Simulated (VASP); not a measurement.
Set up this calculation in VASP 6.6.1, as the native input.

```yaml
Task: G0W0 quasiparticle levels
Functional: PBE
Potentials_or_basis: VASP PAW PBE potentials, release 64 (W_sv_GW, S_GW)
Cutoff: 500 eV
k_mesh: 4 × 4 × 4
Occupations: gaussian, width 0.01 eV
Spin: no spin polarisation
Dipole_correction: no
GW_scheme: G0W0
GW_iterations: 1
Cutoff_of_the_response_function: 80
Frequency_points: 48
Empty_bands: 60
Further_INCAR_settings: ALGO = EVGW0; EDIFF = 1e-08; NBANDS = 73
```

The system is WS2.

```
CELL_PARAMETERS angstrom
1.58589 0.91561 6.23748
-1.58589 0.91561 6.23748
0.00000 -1.83122 6.23748
ATOMIC_POSITIONS crystal
W 0.00067 0.00067 0.00067
S 0.25056 0.25056 0.25056
S 0.41748 0.41748 0.41748
```

One way to write it, as run:

POSCAR

```
WS2
1.0
    1.5858867081      0.9156121178      6.2374760785
   -1.5858867081      0.9156121178      6.2374760785
    0.0000000000     -1.8312242356      6.2374760785
W S
1 2
Direct
    0.0006662241      0.0006662241      0.0006662241
    0.2505579549      0.2505579549      0.2505579549
    0.4174758210      0.4174758210      0.4174758210
```

INCAR.step1

```
SYSTEM = WS2
  PREC = Accurate
  ENCUT = 500
  EDIFF = 1E-8
  ISMEAR = 0
  SIGMA = 0.01
  LREAL = .FALSE.
  LASPH = .TRUE.
  NELM = 80
  ALGO = Normal
  LWAVE = .TRUE.
  LCHARG = .FALSE.
  GGA = PE
```

INCAR.step2

```
SYSTEM = WS2
  PREC = Accurate
  ENCUT = 500
  EDIFF = 1E-8
  ISMEAR = 0
  SIGMA = 0.01
  LREAL = .FALSE.
  LASPH = .TRUE.
  NELM = 1
  ALGO = Exact
  LWAVE = .TRUE.
  LCHARG = .FALSE.
  GGA = PE
  NBANDS = 73
  LOPTICS = .TRUE.
  ISTART = 1
```

INCAR.step3

```
SYSTEM = WS2
  PREC = Accurate
  ENCUT = 500
  EDIFF = 1E-8
  ISMEAR = 0
  SIGMA = 0.01
  LREAL = .FALSE.
  LASPH = .TRUE.
  ALGO = EVGW0
  LWAVE = .FALSE.
  LCHARG = .FALSE.
  GGA = PE
  NELMGW = 1
  NBANDS = 73
  ENCUTGW = 80.0
  NOMEGA = 48
  PRECFOCK = Fast
  ISTART = 1
  NBANDSGW = 21
```

KPOINTS

```
regular mesh
0
G
  4 4 4
  0 0 0
```

Potentials or basis: VASP PAW PBE potentials, release 64 (W_sv_GW, S_GW).

Command:

```console
$ cat potpaw_PBE.64/W_sv_GW/POTCAR potpaw_PBE.64/S_GW/POTCAR > POTCAR
$ cp INCAR.step1 INCAR
$ mpirun -np 1 vasp_std > vasp.out
$ cp INCAR.step2 INCAR
$ mpirun -np 1 vasp_std > vasp.out
$ cp INCAR.step3 INCAR
$ mpirun -np 1 vasp_std > vasp.out
```

It gave:

```json
{
 "Quasiparticle gap": "1.99 eV",
 "Least direct quasiparticle gap": "3.08 eV",
 "Band gap of the starting levels on the mesh": "1.40 eV",
 "Least direct gap of the starting levels on the mesh": "2.29 eV"
}
```

Caveat: the k points lie up to 0.58 Å⁻¹ apart; screening cutoff and mesh are small and nothing is extrapolated, so the quasiparticle values aren't converged; spin-orbit coupling is left out, which moves the levels of the heavy elements.

It took 33 min on 1 thread of AMD EPYC 7R13, on a shared host, peak memory 0.69 GiB.

A closer look at the VASP input:

There is a warning in the output of the VASP run above:

```
Automatic setting of frequency mesh for GW failed. Frequency mesh
properly not suitable for determining QP energies. Consider
increasing number of kpoints.
```

The frequency grid, with NOMEGA = 48 and OMEGAMAX left to VASP, is too coarse for a Kohn–Sham gap of 1.40 eV. By default VASP stretches the grid to reach the deepest valence level, and W_sv_GW holds deep semicore states, so few points are left for the transitions near the gap. The warning speaks of k-points, but it appears when OMEGAMAX/NOMEGA is more than about half the Kohn–Sham gap, and a denser frequency grid ends it on the same k mesh.

So the calculation was run again with these lines in the INCAR, all else as before:

```
NOMEGA = 96
OMEGAMAX = 30
```

The warning no longer appears. A third run, with NOMEGA = 192, tests whether that is enough.

|  | first run | second run | third run |
| --- | --- | --- | --- |
| quasiparticle gap (eV) | 1.99 | 1.83 | 1.83 |
| least direct quasiparticle gap (eV) | 3.08 | 2.90 | 2.89 |

The coarse grid made the gap 0.16 eV too wide. Refining further doesn't move it, so about 1.83 eV is the value to keep from these settings. The k mesh, the bands and the response cutoff are unchanged, so this says nothing about their convergence.

All runs used VASP 6.6.1, the later ones in a build with local bug fixes that don't change this comparison. The second took 13 min on one core of an Intel Xeon 6975P-C, on a shared host.
